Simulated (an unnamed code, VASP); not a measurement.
# ZnH2O2: VASP beside the unnamed code, part 2 of 2

One calculation is typed for both programs; each brings its own data sets. How far apart do they land? Of the first pair: The structure shown is the start of the unnamed-code relaxation below; VASP solves that cell, so the two are compared at the walk's first step.

VASP 6.6.1 and the unnamed code.

So far: Starting point; the unnamed code: relaxation, PBE; VASP: single point, PBE, start cell, pair 1.

## 3. VASP: single point, PBE, start cell, pair 1 (continued)

Level of this step: PBE; plane waves and PAW (Zn, O, H) (VASP).

Numbers of over 12 decimals in the logs are rounded to 6 here.

From OUTCAR (step 3):

```text
ion  position               nearest neighbor table
   1  0.333  0.667  0.319-   3 2.18   2 2.18   3 2.18   2 2.18   2 2.18   3 2.18
   2  0.000  0.000  0.352-   4 0.91   1 2.18   1 2.18   1 2.18
   3  0.667  0.333  0.285-   5 0.91   1 2.18   1 2.18   1 2.18
   4  0.000  0.000  0.381-   2 0.91
   5  0.667  0.333  0.257-   3 0.91

  LATTYP: Found a hexagonal cell.
 ALAT       =     3.3095870000
 C/A-ratio  =     9.5634267962

 Subroutine GETGRP returns: Found 12 space group operations
 (whereof  6 operations were pure point group operations)

The static configuration has the point symmetry C_3v.
 The point group associated with its full space group is D_3d.

 Found     12 irreducible k-points:

   k-points           NKPTS =     12   k-points in BZ     NKDIM =     12   number of bands    NBANDS=     19

   dimension x,y,z NGX =    28 NGY =   28 NGZ =  240
   dimension x,y,z NGXF=    56 NGYF=   56 NGZF=  480

   ENCUT  =  520.0 eV  38.22 Ry    6.18 a.u.   6.15  6.15 58.85*2*pi/ulx,y,z

   NELECT =      26.0000    total number of electrons

 k-points in reciprocal lattice and weights: Automatic mesh
   0.00000000  0.00000000  0.00000000       0.012
   0.11111111 -0.00000000  0.00000000       0.074
   0.22222222  0.00000000  0.00000000       0.074
   0.33333333 -0.00000000  0.00000000       0.074
   0.44444444  0.00000000  0.00000000       0.074
   0.11111111  0.11111111  0.00000000       0.074
   0.22222222  0.11111111  0.00000000       0.148
   0.33333333  0.11111111  0.00000000       0.148
   0.44444444  0.11111111  0.00000000       0.074
   0.22222222  0.22222222  0.00000000       0.074
   0.33333333  0.22222222  0.00000000       0.148
   0.33333333  0.33333333  0.00000000       0.025

 dipolmoment           0.000000      0.000000      0.000000 electrons x Angstroem

 average (electrostatic) potential at core
       1 -40.0644       2 -77.7587       3 -77.7588       4 -43.1797       5 -43.1796

 E-fermi :  -2.4477

 k-point     1 :       0.0000    0.0000    0.0000
  band No.  band energies     occupation
    ...
      9      -7.2574      2.00000
     10      -4.5726      2.00000
     11      -4.5726      2.00000
     12      -3.7802      2.00000
     13      -3.7802      2.00000
     14      -1.1197      0.00000
     15      -0.2922      0.00000
     16       0.5404      0.00000
     17       0.7767      0.00000
     18       0.8519      0.00000
    ...

 k-point     2 :       0.1111   -0.0000    0.0000
  band No.  band energies     occupation
    ...
      9      -7.2799      2.00000
     10      -4.9765      2.00000
     11      -4.6658      2.00000
     12      -4.0492      2.00000
     13      -3.7903      2.00000
     14      -0.7051      0.00000
     15      -0.0503      0.00000
     16       0.7725      0.00000
     17       1.0058      0.00000
     18       1.1031      0.00000
    ...

 k-point     3 :       0.2222    0.0000    0.0000
  band No.  band energies     occupation
    ...
      9      -7.3017      2.00000
     10      -5.7110      2.00000
     11      -4.9306      2.00000
     12      -4.6684      2.00000
     13      -3.7966      2.00000
     14       0.2193      0.00000
     15       0.6038      0.00000
     16       1.4601      0.00000
     17       1.6836      0.00000
     18       1.8222      0.00000
    ...

  Total       -1.6319067     -1.6319063      5.7358621     -0.0000003      0.0000000      0.0000000
  in kB       -8.7084408     -8.7084383     30.6086217     -0.0000015      0.0000000      0.0000000
  external PRESSURE =       4.3972476 kB  Pullay stress =       0.0000000 kB

  energy-cutoff  :      520.00
  volume of cell :      300.24
      direct lattice vectors                 reciprocal lattice vectors
     3.309587000  0.000000000  0.000000000     0.302152504  0.174447802  0.000000000
    -1.654793000  2.866186000  0.000000000     0.000000000  0.348895710  0.000000000
     0.000000000  0.000000000 31.650993000     0.000000000  0.000000000  0.031594585

 POSITION                                       TOTAL-FORCE (eV/Angst)
 -----------------------------------------------------------------------------------
      0.00000      1.91079     10.08488        -0.000000     -0.000000      0.000000
      0.00000      0.00000     11.13666         0.000000     -0.000000     -4.044074
      1.65479      0.95539      9.03310        -0.000000      0.000000      4.044074
      0.00000      0.00000     12.04763        -0.000000     -0.000000      3.647482
      1.65479      0.95539      8.12213         0.000000     -0.000000     -3.647482
 -----------------------------------------------------------------------------------
    total drift:                                0.000900      0.000436      0.000055

  FREE ENERGIE OF THE ION-ELECTRON SYSTEM (eV)
  ---------------------------------------------------
  free  energy   TOTEN  =       -23.0948329666 eV

  energy  without entropy=      -23.0948329665  energy(sigma->0) =      -23.09483297

 vacuum level on the upper side and lower side of the slab         0.569         0.569

 total charge
# of ion       s       p       d       tot
------------------------------------------
    1        0.355   0.326   9.885  10.566
    2        1.559   3.577   0.000   5.136
    3        1.559   3.577   0.000   5.136
    4        0.702   0.177   0.000   0.879
    5        0.702   0.177   0.000   0.879
--------------------------------------------------
tot          4.876   7.834   9.885  22.595

[... 3 further parts left out ...]
```

The gap is read on the k-mesh alone, so it is an upper bound where the band edges lie off the mesh.

## 4. Differences

Known differences besides the potentials themselves: the unnamed code cuts the interaction across the vacuum, VASP repeats the sheet with a dipole correction (LDIPOL); the cutoff is 420 eV in the unnamed code and 520 eV in VASP. Total energies have different zeros and are not compared.

Forces (eV/Å; atoms numbered as in POSCAR):

```tsv
atom	unnamed code x, y, z	VASP x, y, z
Zn1	0.000, 0.000, 0.000	0.000, 0.000, 0.000
O2	0.000, 0.000, -3.797	0.000, 0.000, -4.044
O3	0.000, 0.000, 3.797	0.000, 0.000, 4.044
H4	0.000, 0.000, 3.360	0.000, 0.000, 3.647
H5	0.000, 0.000, -3.360	0.000, 0.000, -3.647
```

The forces differ by 138 meV/Å r.m.s., which is 7.0 % of the r.m.s. force of 1.989 eV/Å (both taken over all components). Where the cell holds vacuum, a pressure given here is an average over it and none of the material.

## 5. The unnamed code: relaxation, PBE

This run makes the geometry at which the two programs are then compared.

The structure compared here is the end of the unnamed-code relaxation.

This is the run of step 2 again, met here at its other cell.

## 6. VASP: single point, PBE, relaxed cell, pair 2

The same cell, functional, mesh and smearing now go to VASP, with its own data sets.

Contents of INCAR:

```
SYSTEM = ZnH2O2
PREC = Accurate
ENCUT = 520
EDIFF = 1E-06
NELM = 120
ISMEAR = -1
SIGMA = 0.05
LREAL = .FALSE.
ALGO = Normal
GGA = PE
NBANDS = 19
LORBIT = 11
LWAVE = .FALSE.
LCHARG = .FALSE.
ISIF = 2
LDIPOL = .TRUE.
IDIPOL = 3
DIPOL = 0.5 0.5 0.319
LVHAR = .TRUE.
LASPH = .TRUE.
GGA_COMPAT = .FALSE.
EFERMI = MIDGAP
NELMDL = -8
KPAR = 2
```

Contents of POSCAR:

```
ZnH2O2
1.0
    3.2378661932     -0.0000000028      0.0000000000
   -1.6189330942      2.8040743788      0.0000000000
    0.0000000000      0.0000000000     31.6509928118
Zn O H
1 2 2
Direct
    0.3333333333      0.6666666667      0.3186276062
    0.0000000000      0.0000000000      0.3510978946
    0.6666666667      0.3333333333      0.2861573179
    0.0000000000      0.0000000000      0.3816535890
    0.6666666667      0.3333333333      0.2556016235
```

Contents of KPOINTS:

```
Automatic mesh
0
Gamma
9 9 1
0 0 0
```

PAW data sets: Zn, O and H (PBE family, release 64).

The run is started by

```
> mpirun -np 2 vasp_std
```

The program printed:

```text
[... set-up lines as in an earlier step ...]
 entering main loop
       N       E                     dE             d eps       ncg     rms          rms(c)
DAV:   1     0.213133167481E+03    0.21313E+03   -0.98974E+03   456   0.103E+03
DAV:   2     0.885431849432E+01   -0.20428E+03   -0.19422E+03   625   0.244E+02
DAV:   3    -0.261161283997E+02   -0.34970E+02   -0.34751E+02   550   0.117E+02
DAV:   4    -0.270687778864E+02   -0.95265E+00   -0.95066E+00   607   0.228E+01
[...]
DAV:  24    -0.233341582102E+02   -0.81713E-05   -0.55465E-07   439   0.464E-03    0.343E-04
DAV:  25    -0.233341651730E+02   -0.69628E-05   -0.25452E-07   408   0.255E-03    0.257E-04
DAV:  26    -0.233341661299E+02   -0.95692E-06   -0.15688E-08   462   0.965E-04
   1 F= -.23334166E+02 E0= -.23334166E+02  d E =-.442906E-10
```

Hardware: 2 MPI ranks of Intel Xeon Platinum 8488C (Sapphire Rapids), shared host.

OUTCAR, selected parts (step 6):

```text
  Total        0.0279521      0.0279521      0.2677553     -0.0000000      0.0000000     -0.0000000
  in kB        0.1558436      0.1558436      1.4928389     -0.0000000      0.0000000     -0.0000000
  external PRESSURE =       0.6015087 kB  Pullay stress =       0.0000000 kB

 POSITION                                       TOTAL-FORCE (eV/Angst)
 -----------------------------------------------------------------------------------
      0.00000      1.86938     10.08488         0.000000      0.000000      0.000000
      0.00000      0.00000     11.11260        -0.000000      0.000000     -0.078023
      1.61893      0.93469      9.05716         0.000000      0.000000      0.078023
      0.00000      0.00000     12.07972         0.000000      0.000000      0.126736
      1.61893      0.93469      8.09005         0.000000     -0.000000     -0.126736
 -----------------------------------------------------------------------------------
    total drift:                               -0.000000      0.000000      0.000090

  FREE ENERGIE OF THE ION-ELECTRON SYSTEM (eV)
  ---------------------------------------------------
  free  energy   TOTEN  =       -23.3341661299 eV

  energy  without entropy=      -23.3341661299  energy(sigma->0) =      -23.33416613

[... 1 part as in an earlier step ...]

[... 2 further parts left out ...]
[key lines of the parts left out:]
E-fermi :  -2.2216
```

## 7. Side by side

Compared:

```tsv
quantity	unnamed code	VASP	difference
gap on the k mesh (eV)	2.367	2.329	+0.038
```

Forces (eV/Å; atoms numbered as in POSCAR):

```tsv
atom	unnamed code x, y, z	VASP x, y, z
Zn1	0.000, 0.000, 0.000	0.000, 0.000, 0.000
O2	0.000, 0.000, 0.000	0.000, 0.000, -0.078
O3	0.000, 0.000, 0.000	0.000, 0.000, 0.078
H4	0.000, 0.000, 0.001	0.000, 0.000, 0.127
H5	0.000, 0.000, -0.001	0.000, 0.000, -0.127
```

The forces differ by 54 meV/Å r.m.s., where the r.m.s. force is 0.000 eV/Å in the unnamed code and 0.054 eV/Å in VASP: the atoms lie near their places of rest in the unnamed code, so a percentage would say little (all taken over all components). A gap on the mesh is an upper bound, since the band edges may lie between its points. Where the cell holds vacuum, a pressure given here is an average over it and none of the material.

## 8. Results

```yaml
r_m_s_force_difference_single_point_pbe_start_cell_pair_1: 7.0 % of the r.m.s. force
r_m_s_force_difference_single_point_pbe_relaxed_cell_pair_2: 54 meV/Å
```

**Reading.** The r.m.s. force difference is 54 meV/Å (single point, PBE, relaxed cell, pair 2), beyond the 12 meV/Å picked in this series as the mark of a large difference. What causes the difference of the single point, PBE, start cell, pair 1 pair stays open here. What causes the difference of the single point, PBE, relaxed cell, pair 2 pair stays open here. 1 further pair of this series is not shown here. Such differences can come from data sets, numerical settings and the points named under the comparisons, not from the functional's error against experiment.

[Lines on the potential files, build, host, timing and source positions are cut from VASP's logs without a mark.]

[Logs are printed without paths, hosts, clocks, repeated set-up lines and the standing remarks that a program may print on its own settings, such as how far it seeks lower states.]

[Hosts, paths, dates, database ids (printed as entryN), source tags and the programs' standing remarks are cut or masked in the printed files.]

[VASP runs that did not converge can be left out without a line of their own.]
